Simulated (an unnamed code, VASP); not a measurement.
# Cross-check of SnO2 between VASP and the unnamed code

Aim: how closely do two programs agree when they are given the same cell, functional and k mesh? The cell is taken from a series of runs on this material, whose earlier steps may have relaxed, scaled, displaced or heated it; both programs get it as it stands.

Calculated with the unnamed code; plane waves, with VASP 6.6.1 beside it; PBE.

### Step 1. The starting structure

The cell holds 3 atoms: 1 Sn and 2 O. Its edges and angles: a = 3.101 Å, b = 3.032 Å, c = 28.700 Å, α = 90.0°, β = 90.0°, γ = 120.8°. Vacuum lies along c.

### Step 2. The unnamed code: zone-centre phonons, PBE, pair 1

The unnamed code runs on its PAW soft_1 files.

Second derivatives magnify differences that forces hide, and they need a tight electronic threshold.

The input, input.yaml:

```yaml
crystal:
  lattice:
    - [3.1014260212, 0.0, 0.0]
    - [-1.5507130106, 2.6053363107, 0.0]
    - [0.0, 0.0, 28.7]
  atoms:
    - { symbol: Sn, position: [0.3314566506, 0.6629133012, 0.3484320557] }
    - { symbol: O, position: [0.667605008, 0.335210016, 0.3914703006] }
    - { symbol: O, position: [0.667605008, 0.335210016, 0.3053938108] }
  periodic: [true, true, false]
kpoints:
  mp_grid: { grid: [12, 12, 1] }
hamiltonian:
  xc: pbe
  pseudopotentials: { kind: paw, paw: { folder: soft_1 } }
scf:
  occupations: { method: fixed }
output:
  eigenvalues: true
phonons:
  method: dfpt
```

Started as:

```bash
$ dft run input.yaml --threads 4 --pin off --max-ram 16384MiB --backend cpu --events-out ev --progress --plain --runs-dir out
```

Numbers of over 12 decimals in the logs are rounded to 6 here.

Output:

```text
Warning: crystal.symmetry: narrowed to the stabiliser of the run's FFT grids — unitary ops 4 → 2. A phonons.method: dfpt run fills in the rows of the dynamical matrix that it does not solve by its symmetry operations, which is exact only for operations that map its FFT grids onto themselves: filled in by any other, the frequencies could depend on the order in which like atoms are typed, or, by more than the grids' own error, on where the crystal sits among the grids' points. Excluded: 2 operations. The run can therefore solve more perturbations, solve them on more k-points, or both, and cost more. [rest of the remark cut]
Engine: dft, aarch64-unknown-linux-gnu
Pseudopotentials: kind: paw
Pseudopotential: Sn, paw, valence charge 14, recommended cutoff 420 eV (normal), soft_1/Sn.paw
Pseudopotential: O, paw, valence charge 6, recommended cutoff 420 eV (normal), soft_1/O.paw
Functional definition: PBE
  parameter kappa = 0.804
  parameter beta = 0.066725
  exchange = pbe_x(kappa = kappa, mu = beta*pi^2/3)
  correlation = pbe_c(beta = beta)
Crystal: 3 atoms, lattice volume = 231.903 Å³
Basis set: ecut = 420 eV, 4479 PW (Γ), exchange–correlation on 48×48×384 points (8 copies of the dense FFT grid, shifted against one another)
Bands: 17, of which v1, the nominal top of the filled ones, is band 13 counted from 1 (12 counted from 0)
Symmetry: 4 space group operations
k-points: 43 of 144 (irreducible under 2 space group operations, time reversal used)
Non-local potential: Sn, projectors of the file, l = 0: 2, l = 1: 2, l = 2: 2, l = 3: 1
Non-local potential: O, projectors of the file, l = 0: 2, l = 1: 2, l = 2: 1
PAW form: soft (Blöchl's): semilocal exchange-correlation on the pseudo side does not see the compensation charge
PAW one-centre angular grid: Sn, 590 points (default); XC on 64 Gauss nodes
PAW one-centre angular grid: O, 110 points (default); XC on 64 Gauss nodes
Initial density: superposition of atomic densities (neutral atoms: chi_scale 0, normalization atom)
Initial wavefunctions: pseudopotential atomic-orbital guess
Functional: x = pbe(κ = 0.804, μ = 0.219515), c = pbe(β = 0.066725)
SCF iter   1: F=—  HF=-7160.022148 eV  |F-HF|=—  |Δ(HF+E_count)|=         —  Δρ=6.31e-2  dr2=1.10e1  ethr=3.10e-3  ⟨swp⟩=7.0  Hψ=4345  notcnv=0  defer=85
preconditioner: auto → none  [insulator: Δε(μ)=2.608 eV  Ē_g=18.870 eV  n_scr=16 (ndim 8)  ℏωp=12.4 eV  f_vac=0.799  ε∞_Penn≈1.4]
SCF iter   2: F=—  HF=-7158.486257 eV  |F-HF|=—  |Δ(HF+E_count)|=    1.54e0  Δρ=5.26e-2  dr2=5.25e0  ethr=3.10e-3  ⟨swp⟩=5.5  Hψ=2948  notcnv=0  defer=86
SCF iter   3: F=—  HF=-7157.129868 eV  |F-HF|=—  |Δ(HF+E_count)|=    1.36e0  Δρ=1.01e-2  dr2=1.12e-1  ethr=3.10e-3  ⟨swp⟩=5.1  Hψ=2564  notcnv=0  defer=83
SCF iter   4: F=—  HF=-7157.119873 eV  |F-HF|=—  |Δ(HF+E_count)|=   9.99e-3  Δρ=1.70e-3  dr2=1.19e-2  ethr=4.30e-4  ⟨swp⟩=3.6  Hψ=1958  notcnv=0  defer=84
SCF iter   5: F=—  HF=-7157.115504 eV  |F-HF|=—  |Δ(HF+E_count)|=   4.37e-3  Δρ=5.74e-4  dr2=5.81e-4  ethr=4.56e-5  ⟨swp⟩=3.7  Hψ=1654  notcnv=0  defer=86
SCF iter   6: F=—  HF=-7157.115357 eV  |F-HF|=—  |Δ(HF+E_count)|=   1.47e-4  Δρ=1.97e-4  dr2=6.00e-5  ethr=2.23e-6  ⟨swp⟩=3.6  Hψ=1899  notcnv=0  defer=86
SCF iter   7: F=—  HF=-7157.115350 eV  |F-HF|=—  |Δ(HF+E_count)|=   7.47e-6  Δρ=6.04e-5  dr2=4.76e-6  ethr=2.31e-7  ⟨swp⟩=3.3  Hψ=1576  notcnv=0  defer=86
SCF iter   8: F=—  HF=-7157.115346 eV  |F-HF|=—  |Δ(HF+E_count)|=   3.35e-6  Δρ=9.92e-6  dr2=1.49e-7  ethr=1.83e-8  ⟨swp⟩=3.1  Hψ=1718  notcnv=0  defer=85
SCF iter   9: F=—  HF=-7157.115380 eV  |F-HF|=—  |Δ(HF+E_count)|=   3.39e-5  Δρ=9.82e-7  dr2=1.56e-9  ethr=5.74e-10  ⟨swp⟩=3.9  Hψ=1848  notcnv=0  defer=83
SCF iter  10: F=-7157.115380 eV  HF=-7157.115380 eV  |F-HF|=5.73e-11  |Δ(HF+E_count)|=  1.09e-11  Δρ=7.76e-8  dr2=1.21e-11  ethr=1.00e-12  ⟨swp⟩=25.4  Hψ=9685  notcnv=0
SCF 1 converged in 10 iterations: F = -7157.115380 eV  dr2 = 1.21e-11
  greatest PAW one-centre occupation: 0.995 electrons in one spin orbital (limit 2), on the Sn atom at site 0 (counted from 0), in its partial waves of l = 2
DFPT response loops at Γ: preconditioner auto → none (the input reference at scf.mixing.eps_inf says where Resta's filter doesn't serve); β = 0.50; Broyden in place of MSR1
SCF converged after 10 iterations
Free energy (F): -7157.115380 eV
Harris-Foulkes:  -7157.115380 eV  (|F-HF|=5.73e-11)
Internal energy: -7157.115380 eV  (E = F + TS)
E sigma→0 (E₀):  -7157.115380 eV
Fermi energy:    -8.561010 eV
--- Per-component energies (eV) ---
  E_band       = -527.804695
  E_kinetic    = 505.066915
  E_local      = -47412.944802  (includes V_loc(G=0)·N_el)
  E_nonlocal   = 249.691734
  E_hartree    = 23402.726835
  E_xc         = -267.991790
  E_vxc        = -261.874442  (∫ρ·V_xc dr)
  E_paw        = -4697.045200  (= ΣΔE_a)
  E_vpaw       = -413.199236  (= ΣTr[D̂ρ^β])
  E_aug_tail   = 0.001713  (compensation charges beyond the density's cutoff)
  E_ewald      = 21063.379214
  E_smearing   = -0.000000  (= −TS)
  E_closure    = -0.000000  (closes the sum)
  Σ components = -7157.115380   (vs F -7157.115380, Δ=0.00e0)
--- Band table (eV; the first three rows and the last of 43) ---
  k-point 0: bands = [... 9 lower, -9.7292, -9.3449, -9.3099, -9.2234, -7.7211, -2.5560, -0.3328, -0.0930]
  k-point 1: bands = [... 9 lower, -9.9946, -9.5150, -9.3603, -9.2521, -7.2924, -2.2066, -0.1992, 0.0607]
  k-point 2: bands = [... 9 lower, -10.2742, -10.1716, -9.4017, -9.1334, -6.5200, -1.3553 (-1.3553°), 0.0873, 0.4563]
  k-point 42: bands = [... 9 lower, -11.8209, -11.6388, -10.0702, -8.6449, -4.3836, -2.7834, 1.2776, 1.7709]
  ° read free of the cell's end (the report's vacuum.weakly_bound_levels)
--- Phonons (Γ-DFPT): 9 representative perturbations + reference, on 43 of 144 k-points (Σ response iterations 42) ---
  ASR residual: 1.716e-4 → 0.000e0 eV/Å²; symmetrization residual: 1.068e-5 eV/Å²
  The last average, over the group as it would stand without the narrowing to the FFT grids, took up to 1.795e-6 eV/Å² of the zone centre's force constants
  ASR residual per site (eV/Å²): 1.72e-4 1.89e-5 1.38e-5
  Γ frequencies (cm⁻¹): 0.00 0.00 0.00 62.63 112.70 340.02 346.50 534.77 623.23
  non-analytic LO–TO correction: not included (Born effective charges unavailable; polar crystals: no LO–TO splitting at Γ)
```

Elapsed: 49 s, on 4 threads of Arm Neoverse V1, shared host; peak memory 0.95 GiB.

In the SCF lines HF is the Harris–Foulkes energy and dr2 the Hartree energy of the density residual, in eV; the loop may stop once dr2 is under the threshold and the program's other checks hold. Hψ counts applications of the Hamiltonian.

[end of part 1 of 3]

[Lines on the potential files, build, host, timing and source positions are cut from VASP's logs without a mark.]

[Logs are printed without paths, hosts, clocks, repeated set-up lines and the standing remarks that a program may print on its own settings, such as how far it seeks lower states.]

[Hosts, paths, dates, database ids (printed as entryN), source tags and the programs' standing remarks are cut or masked in the printed files.]

[VASP runs that did not converge can be left out without a line of their own.]
